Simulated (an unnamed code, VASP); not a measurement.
# C in two plane-wave programs, part 2 of 2

Aim: how closely do two programs agree when they are given the same cell, functional and k mesh? The cell is taken from a series of runs on this material, whose earlier steps may have relaxed, scaled, displaced or heated it; both programs get it as it stands.

VASP 6.6.1 and the unnamed code.

So far: Starting point; the unnamed code: zone-centre phonons, LDA; VASP: zone-centre phonons, LDA.

## 3. VASP: zone-centre phonons, LDA (continued)

Level of this step: LDA; plane waves and PAW (C) (VASP).

Numbers of over 12 decimals in the logs are rounded to 6 here.

From OUTCAR (step 3):

```text
ion  position               nearest neighbor table
   1  0.333  0.667  0.420-   2 1.41   2 1.41   2 1.41
   2  0.667  0.333  0.420-   1 1.41   1 1.41   1 1.41

  LATTYP: Found a hexagonal cell.
 ALAT       =     2.4447053745
 C/A-ratio  =     9.7353244478

 Subroutine GETGRP returns: Found 24 space group operations
 (whereof 12 operations were pure point group operations)

The static configuration has the point symmetry C_6v.
 The point group associated with its full space group is D_6h.

 Found     48 irreducible k-points:

   k-points           NKPTS =     48   k-points in BZ     NKDIM =     48   number of bands    NBANDS=     10

   dimension x,y,z NGX =    20 NGY =   20 NGZ =  192
   dimension x,y,z NGXF=    40 NGYF=   40 NGZF=  384

   ENCUT  =  600.0 eV  44.10 Ry    6.64 a.u.   4.88  4.88 47.53*2*pi/ulx,y,z

   NELECT =       8.0000    total number of electrons

 k-points in reciprocal lattice and weights: Automatic mesh
   0.00000000  0.00000000  0.00000000       0.002
   0.04761905  0.00000000  0.00000000       0.014
   0.09523810  0.00000000  0.00000000       0.014
   0.14285714  0.00000000  0.00000000       0.014
   0.19047619  0.00000000  0.00000000       0.014
   0.23809524  0.00000000  0.00000000       0.014
   0.28571429  0.00000000  0.00000000       0.014
   0.33333333  0.00000000  0.00000000       0.014
   0.38095238  0.00000000  0.00000000       0.014
[...]
0.33333333  0.28571429  0.00000000       0.027
   0.33333333  0.33333333  0.00000000       0.005

 dipolmoment           0.000000      0.000000      0.000000 electrons x Angstroem

 average (electrostatic) potential at core
       1 -62.7195       2 -62.7195

  Total        0.0053474      0.0053474     -0.0438387     -0.0000000      0.0000000     -0.0000000
  in kB        0.0695499      0.0695499     -0.5701736     -0.0000000      0.0000000     -0.0000000
  external PRESSURE =      -0.1436913 kB  Pullay stress =       0.0000000 kB

  energy-cutoff  :      600.00
  volume of cell :      123.19
      direct lattice vectors                 reciprocal lattice vectors
     2.444705374  0.000000000  0.000000000     0.409047246  0.236163537  0.000000000
    -1.222352687  2.117176959  0.000000000     0.000000000  0.472327075  0.000000000
     0.000000000  0.000000000 23.800000000     0.000000000  0.000000000  0.042016807

 POSITION                                       TOTAL-FORCE (eV/Angst)
 -----------------------------------------------------------------------------------
     -0.00000      1.41145     10.00000        -0.000000      0.000000     -0.000000
      1.22235      0.70573     10.00000         0.000000     -0.000000      0.000000
 -----------------------------------------------------------------------------------
    total drift:                                0.000000     -0.000000      0.000004

 Eigenvectors and eigenvalues of the dynamical matrix
 ----------------------------------------------------

   1 f  =   46.431035 THz   291.734797 2PiTHz 1548.772617 cm-1   192.023245 meV
             X         Y         Z           dx          dy          dz
     -0.000000  1.411451 10.000000     0.423917   -0.565945    0.000000
      1.222353  0.705726 10.000000    -0.423917    0.565945    0.000000

   2 f  =   46.431035 THz   291.734797 2PiTHz 1548.772617 cm-1   192.023245 meV
             X         Y         Z           dx          dy          dz
     -0.000000  1.411451 10.000000     0.565945    0.423917   -0.000000
      1.222353  0.705726 10.000000    -0.565945   -0.423917    0.000000

   3 f  =   26.882684 THz   168.908887 2PiTHz  896.709829 cm-1   111.177799 meV
             X         Y         Z           dx          dy          dz
     -0.000000  1.411451 10.000000    -0.000000    0.000000    0.707107
      1.222353  0.705726 10.000000     0.000000    0.000000   -0.707107

   4 f  =    0.000001 THz     0.000004 2PiTHz    0.000022 cm-1     0.000003 meV
             X         Y         Z           dx          dy          dz
     -0.000000  1.411451 10.000000    -0.008738   -0.707053   -0.000000
      1.222353  0.705726 10.000000    -0.008738   -0.707053    0.000000

   5 f  =    0.000000 THz     0.000001 2PiTHz    0.000008 cm-1     0.000001 meV
             X         Y         Z           dx          dy          dz
     -0.000000  1.411451 10.000000     0.707053   -0.008738   -0.000000
      1.222353  0.705726 10.000000     0.707053   -0.008738    0.000000

   6 f  =    0.000000 THz     0.000000 2PiTHz    0.000000 cm-1     0.000000 meV
             X         Y         Z           dx          dy          dz
     -0.000000  1.411451 10.000000    -0.000000    0.000000    0.707107
      1.222353  0.705726 10.000000     0.000000    0.000000    0.707107

 ELASTIC MODULI CONTR FROM IONIC RELAXATION (kBar)
 Direction    XX          YY          ZZ          XY          YZ          ZX
 --------------------------------------------------------------------------------
 XX         -22.1379     22.1379      0.0000      0.0000      0.0000     -0.0000
 YY          22.1379    -22.1379     -0.0000      0.0000     -0.0000      0.0000
 ZZ           0.0000     -0.0000     -0.0000      0.0000      0.0000      0.0000
 XY           0.0000      0.0000      0.0000    -22.1379     -0.0000     -0.0000
 YZ           0.0000     -0.0000      0.0000     -0.0000     -0.0000      0.0000
 ZX          -0.0000      0.0000      0.0000     -0.0000      0.0000     -0.0000
 --------------------------------------------------------------------------------

 vacuum level on the upper side and lower side of the slab         1.304         1.304
```

Energies printed during the response cycles are not total energies of the cell.

## 4. Comparison

Known differences besides the potentials themselves: the unnamed code cuts the interaction across the vacuum, VASP repeats the sheet with a dipole correction (LDIPOL); the cutoff is 420 eV in the unnamed code and 600 eV in VASP; VASP's log shows a relativistic correction to its local exchange, the unnamed code's none. Total energies have different zeros and are not compared.

Compared:

```tsv
quantity	unnamed code	VASP	difference
optical mode 1 (cm⁻¹)	897.8	896.7	+0.13 %
optical mode 2 to 3 (cm⁻¹)	1549.2	1548.8	+0.03 %
```

Modes are paired by rising frequency, not by their patterns, so a pair may set unlike modes beside each other; they are those without the splitting of longitudinal modes. Where the cell holds vacuum, a pressure given here is an average over it and none of the material.

## 5. What came out

```yaml
r_m_s_difference_of_the_optical_zone_centre_modes_each_program_s_sorted_by_frequency_zone_centre_phonons_lda: 0.73 cm⁻¹
```

The r.m.s. difference of the optical zone-centre modes, each program's sorted by frequency is 0.73 cm⁻¹ (zone-centre phonons, LDA). 2 further pairs of this series are not shown here. How closely two codes agree says nothing of how well the functional describes the real material.

Measured cost of the runs behind these results (DFPT phonons, LDA, C, 2 atoms, k-mesh 21×21×1), on shared hosts:

| program | cutoff | hardware | wall time |
| --- | --- | --- | --- |
| VASP | 600 eV | 2 MPI ranks of Intel Xeon Platinum 8488C (Sapphire Rapids) | not given |
| unnamed code | 420 eV | 8 threads of Arm Neoverse V2 | 4.4 s |

## Rerun: the dipole correction in a response run

The input of VASP's phonon run of C at LDA combines linear response (IBRION = 8) with the dipole correction (LDIPOL). VASP doesn't warn of that, but in this version the combination can spoil the modes that move atoms along the normal.

The rerun leaves the dipole correction out. Changes to INCAR:

```diff
-LDIPOL = .TRUE.
-IDIPOL = 3
-DIPOL = 0.5 0.5 0.42
-LVHAR = .TRUE.
```

Before and after:

| run | LDIPOL |
| --- | --- |
| first run | on |
| rerun | off |
| finite displacements | on |

The modes in cm⁻¹, with imaginary ones negative and each column sorted, so that a row need not be the same vibration throughout:

| no. | first run | rerun | finite displacements | unnamed code, unchanged |
| --- | --- | --- | --- | --- |
| 1 | 0.0 | 0.0 | 0.0 | 0.0 |
| 2 | 0.0 | 0.0 | 0.0 | 0.0 |
| 3 | 0.0 | 0.0 | 0.0 | 0.0 |
| 4 | 896.7 | 896.7 | 896.9 | 897.8 |
| 5 | 1548.8 | 1548.8 | 1561.0 | 1549.2 |
| 6 | 1548.8 | 1548.8 | 1561.0 | 1549.2 |

Finite displacements (IBRION = 6) are an independent check, and do work with the dipole correction. Row by row, the rerun and that check differ by at most 12.2 cm⁻¹. The first run was on 2 MPI ranks of Intel Xeon Platinum 8488C (Sapphire Rapids), shared host. The new runs used another build of VASP 6.6.1, on 2 MPI ranks of AMD EPYC (Zen 3) in a virtual machine, shared host.

Row by row, the first run and the rerun differ by at most 0.1 cm⁻¹. Row by row, the rerun and the unnamed code differ by at most 1.2 cm⁻¹. The other numbers above are still those of the first settings.

[Lines on the potential files, build, host, timing and source positions are cut from VASP's logs without a mark.]

[Logs are printed without paths, hosts, clocks, repeated set-up lines and the standing remarks that a program may print on its own settings, such as how far it seeks lower states.]

[Hosts, paths, dates, database ids (printed as entryN), source tags and the programs' standing remarks are cut or masked in the printed files.]

[VASP runs that did not converge can be left out without a line of their own.]
